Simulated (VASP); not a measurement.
# Ir in VASP: relaxation of the atoms with PBE

Aim: the relaxation of the atoms of Ir with PBE.

Program: VASP 6.6.1. These are calculated values, not measurements. Logs are shortened: lines on timing, memory, paths and dates and some standing lists are left out, and cuts for length are marked.

### 1 The slab as given

The cell holds a slab with vacuum, 6 atoms: a = 2.719 Å, b = 2.719 Å, c = 32.514 Å, α = 90.00°, β = 90.00°, γ = 120.00°.

The cell was built by a generator and needn't be a form met in nature.

### 2 Relaxation of the atoms, PBE

Contents of INCAR:

```
ALGO = Fast
DIPOL = 0.5 0.5 0.500
EDIFF = 1E-7
EDIFFG = -0.02
ENCUT = 520
GGA = PE
IBRION = 2
IDIPOL = 3
ISIF = 2
ISMEAR = 1
KPAR = 2
LASPH = T
LCHARG = F
LDIPOL = T
LREAL = F
LWAVE = F
NELM = 120
NSW = 90
PREC = Accurate
SIGMA = 0.1
```

Contents of KPOINTS:

```
k-points
0
Gamma
  14 14 1
```

Contents of POSCAR:

```
Ir
1.0
    2.7193470000      0.0000000000      0.0000000000
   -1.3596735000      2.3550235400      0.0000000000
    0.0000000000      0.0000000000     32.5142012800
Ir
6
Direct
    0.6666670000      0.3333330000      0.3266964600
    0.3333340000      0.6666660000      0.3960197400
    0.0000000000      1.0000000000      0.4653399100
    0.6666670000      0.3333330000      0.5346632000
    0.3333340000      0.6666660000      0.6039802600
    0.0000000000      1.0000000000      0.6733035400
```

Potentials or basis: VASP PAW PBE potentials, release 64 (Ir).

On the command line:

```console
$ cat potpaw_PBE.64/Ir/POTCAR > POTCAR
$ mpirun -np 2 vasp_std > vasp.out
```

OUTCAR:

```text
EDIFF = 1E-7
   EDIFFG = -0.02
   ENCUT = 520
   GGA = PE
   IBRION = 2
   ISIF = 2
   ISMEAR = 1
   LASPH = T
   LREAL = F
   NELM = 120
   NSW = 90
   PREC = Accurate

 ion  position               nearest neighbor table
   1  0.667  0.333  0.327-   2 2.75   2 2.75   2 2.75
   2  0.333  0.667  0.396-   3 2.75   3 2.75   3 2.75   1 2.75   1 2.75   1 2.75
   3  0.000  0.000  0.465-   2 2.75   2 2.75   2 2.75   4 2.75   4 2.75   4 2.75
   4  0.667  0.333  0.535-   5 2.75   5 2.75   5 2.75   3 2.75   3 2.75   3 2.75
   5  0.333  0.667  0.604-   4 2.75   4 2.75   4 2.75   6 2.75   6 2.75   6 2.75
   6  0.000  0.000  0.673-   5 2.75   5 2.75   5 2.75

  LATTYP: Found a hexagonal cell.
 ALAT       =     2.7193470000
 C/A-ratio  =    11.9566209388

  Lattice vectors:

 A1 = (   2.7193470000,   0.0000000000,   0.0000000000)
 A2 = (  -1.3596735000,   2.3550235400,   0.0000000000)
 A3 = (   0.0000000000,   0.0000000000,  32.5142012800)

Analysis of symmetry for initial positions (statically):
=====================================================================
 Subroutine PRICEL returns:
 Original cell was already a primitive cell.

 Routine SETGRP: Setting up the symmetry group for a
 hexagonal supercell.

 Subroutine GETGRP returns: Found 12 space group operations
 (whereof  6 operations were pure point group operations)
 out of a pool of 24 trial point group operations.

The static configuration has the point symmetry C_3v.
 The point group associated with its full space group is D_3d.

Analysis of symmetry for dynamics (positions and initial velocities):
=====================================================================
 Subroutine PRICEL returns:
 Original cell was already a primitive cell.

 Routine SETGRP: Setting up the symmetry group for a
 hexagonal supercell.

 Subroutine GETGRP returns: Found 12 space group operations
 (whereof  6 operations were pure point group operations)
 out of a pool of 24 trial point group operations.

The dynamic configuration has the point symmetry C_3v.
 The point group associated with its full space group is D_3d.

 Subroutine INISYM returns: Found 12 space group operations
 (whereof  6 operations are pure point group operations),
 and found     1 'primitive' translations

[... 133 lines left out ...]
 non-spin polarized calculation
 RMM-DIIS sequential band-by-band and
 Methfessel and Paxton  Order N= 1 SIGMA  =   0.10
  energy-cutoff  :      520.00
  volume of cell :      208.23
 maximum number of plane-waves:      5649
   NGX = 11   NGY = 11   NGZ =121

--------------------------------------- Ionic step        1  -------------------------------------------

 number of electron      54.0000000 magnetization

 Free energy of the ion-electron system (eV)
  ---------------------------------------------------
  ext. energy  EPLUGINS =         0.00000000
  ---------------------------------------------------
  free energy    TOTEN  =       -51.22625467 eV

  energy without entropy =      -51.22513959  energy(sigma->0) =      -51.22588298

------------------------ aborting loop because EDIFF is reached ----------------------------------------

  FORCE on cell =-STRESS in cart. coord.  units (eV):
  Direction    XX          YY          ZZ          XY          YZ          ZX
  --------------------------------------------------------------------------------------
  -------------------------------------------------------------------------------------
  Total       -2.1858366     -2.1858366     -3.6178337      0.0000000     -0.0000000      0.0000000
  in kB      -16.8188119    -16.8188113    -27.8372426      0.0000000     -0.0000000      0.0000000
  external PRESSURE =     -20.4916219 kB  Pullay stress =       0.0000000 kB
[... 189 lines left out ...]
 number of electron      54.0000004 magnetization

------------------------ aborting loop because EDIFF is reached ----------------------------------------

 vacuum level on the upper side and lower side of the slab       (xc-potential included)        -0.017         0.001

  FORCE on cell =-STRESS in cart. coord.  units (eV):
  Direction    XX          YY          ZZ          XY          YZ          ZX
  --------------------------------------------------------------------------------------
  -------------------------------------------------------------------------------------
  Total       -0.8792837     -0.8792837      0.4562173      0.0000000      0.0000000     -0.0000000
  in kB       -6.7656048     -6.7656045      3.5103416      0.0000000      0.0000000     -0.0000000
  external PRESSURE =      -3.3402893 kB  Pullay stress =       0.0000000 kB
[... 107 lines left out ...]
--------------------------------------- Ionic step        9  -------------------------------------------

 number of electron      54.0000002 magnetization

 dipolmoment           0.000000      0.000000     -0.000648 electrons x Angstroem

 Free energy of the ion-electron system (eV)
  ---------------------------------------------------
  ext. energy  EPLUGINS =         0.00000000
  ---------------------------------------------------
  free energy    TOTEN  =       -51.25847311 eV

  energy without entropy =      -51.25969749  energy(sigma->0) =      -51.25888124

 E-fermi :   0.9365     XC(G=0):  -6.3314

 val. band max:        0.9267119647   @ k =   0.2857  -0.0000   0.0000
 cond. band min:       0.9472578187   @ k =   0.2143   0.0714   0.0000
 fundamental gap:      0.0205458540
 Fermi energy:         0.9365453667

 k-point     1 :       0.0000    0.0000    0.0000
  band No.  band energies     occupation
      1      -9.7227      2.00000
      2      -9.0010      2.00000
      3      -7.9550      2.00000
      4      -7.1358      2.00000
      5      -6.8008      2.00000
      6      -6.7595      2.00000
[... 829 lines left out ...]
     31       6.0249      0.00000
     32       6.0901      0.00000

------------------------ aborting loop because EDIFF is reached ----------------------------------------

 vacuum level on the upper side and lower side of the slab       (xc-potential included)        -0.086        -0.067

  FORCE on cell =-STRESS in cart. coord.  units (eV):
  Direction    XX          YY          ZZ          XY          YZ          ZX
  --------------------------------------------------------------------------------------
  -------------------------------------------------------------------------------------
  Total       -1.0119866     -1.0119866     -0.1144736      0.0000000      0.0000000      0.0000000
  in kB       -7.7866810     -7.7866807     -0.8808111      0.0000000      0.0000000      0.0000000
  external PRESSURE =      -5.4847243 kB  Pullay stress =       0.0000000 kB
[... 21 lines left out ...]
  FREE ENERGIE OF THE ION-ELECTRON SYSTEM (eV)
  ---------------------------------------------------
  free  energy   TOTEN  =       -51.2584731073 eV

  energy  without entropy=      -51.2596974917  energy(sigma->0) =      -51.25888124

 reached required accuracy - stopping structural energy minimisation

 vacuum level on the upper side and lower side of the slab         6.355         6.373
```

CONTCAR:

```text
Ir
   1.00000000000000
     2.7193470000000000    0.0000000000000000    0.0000000000000000
    -1.3596735000000000    2.3550235399999999    0.0000000000000000
     0.0000000000000000    0.0000000000000000   32.5142012800000018
  Ir
     6
Direct
     0.6666669999999968    0.3333330000000032    0.3288830841876630
     0.3333340000000007    0.6666659999999993    0.3965999231537896
     0.0000000000000000    0.0000000000000000    0.4653958692228510
     0.6666669999999968    0.3333330000000032    0.5346072407771432
     0.3333340000000007    0.6666659999999993    0.6034000768462104
     0.0000000000000000    0.0000000000000000    0.6711169158123370

  0.00000000E+00  0.00000000E+00  0.00000000E+00
  0.00000000E+00  0.00000000E+00  0.00000000E+00
  0.00000000E+00  0.00000000E+00  0.00000000E+00
  0.00000000E+00  0.00000000E+00  0.00000000E+00
  0.00000000E+00  0.00000000E+00  0.00000000E+00
  0.00000000E+00  0.00000000E+00  0.00000000E+00
```

It took 14 min on 2 MPI ranks of Intel Xeon Platinum 8488C (Sapphire Rapids), shared host; peak memory 0.38 GiB.

What came out:

```
Free energy                  : -51.2585 eV
Energy gained by relaxing    : 5.4 meV/atom
Ionic steps                  : 9
Largest force after relaxing : 0.008 eV/Å
```

Forces in eV/Å, atoms in the order of the input:
```
Ir   0.000  0.000  0.000
Ir   0.000  0.000  0.005
Ir   0.000  0.000  0.008
Ir   0.000  0.000 -0.008
Ir   0.000  0.000 -0.005
Ir   0.000  0.000  0.000
```

Step by step:
| step | energy change (eV) | largest force (eV/Å) | pressure (GPa) |
| --- | --- | --- | --- |
| 1 | 0.0000 | 0.5117 | -2.05 |
| 2 | -0.0213 | 0.1753 | -1.55 |
| 3 | -0.0222 | 0.1606 | -1.42 |
| 4 | -0.0253 | 0.1146 | -1.27 |
| 5 | -0.0290 | 0.1340 | -0.97 |
| 6 | -0.0261 | 0.3132 | -0.33 |
| 7 | -0.0296 | 0.1819 | -0.80 |
| 8 | -0.0317 | 0.0793 | -0.65 |
| 9 | -0.0322 | 0.0084 | -0.55 |

Final structure:
```xyz
6
Lattice="2.7193 0.0000 0.0000 -1.3597 2.3550 0.0000 0.0000 0.0000 32.5142" Properties=species:S:1:pos:R:3 pbc="T T T"
Ir    1.3597    0.7850   10.6934
Ir    0.0000    1.5700   12.8951
Ir    0.0000    0.0000   15.1320
Ir    1.3597    0.7850   17.3823
Ir    0.0000    1.5700   19.6191
Ir    0.0000    0.0000   21.8208
```

Caveat: the bands computed are all filled at some k points, so no gap is given.

A closer look at the VASP input:

There is a warning in the output of the VASP run above:

```
Your highest band is occupied at some k-points! Unless you are
performing a calculation for an insulator or semiconductor, without
unoccupied bands, you have included TOO FEW BANDS!! Please increase
the parameter NBANDS in file INCAR to ensure that the highest band
is unoccupied at all k-points. It is always recommended to include
a few unoccupied bands to accelerate the convergence of
molecular-dynamics runs (even for insulators or semiconductors),
since the presence of unoccupied bands improves wavefunction
prediction and helps to suppress 'band-crossings'.
```

With 32 bands the highest one wasn't always empty. A run without an empty band can't tell whether further states should be occupied, and if they should, its results are off.

So the calculation was run again with this line in the INCAR, and nothing else changed:

```
NBANDS = 45
```

The warning no longer appears.

|  | first run | second run |
| --- | --- | --- |
| energy per atom, σ → 0 (eV) | -8.5431 | -8.5435 |
| pressure (GPa) | -0.55 | -0.54 |

Here the values hardly move, which could only be known by checking.

Both runs used VASP 6.6.1, the later one in a build with local bug fixes. The second took 20 min on one core of an Intel Xeon 6975P-C, on a shared host.
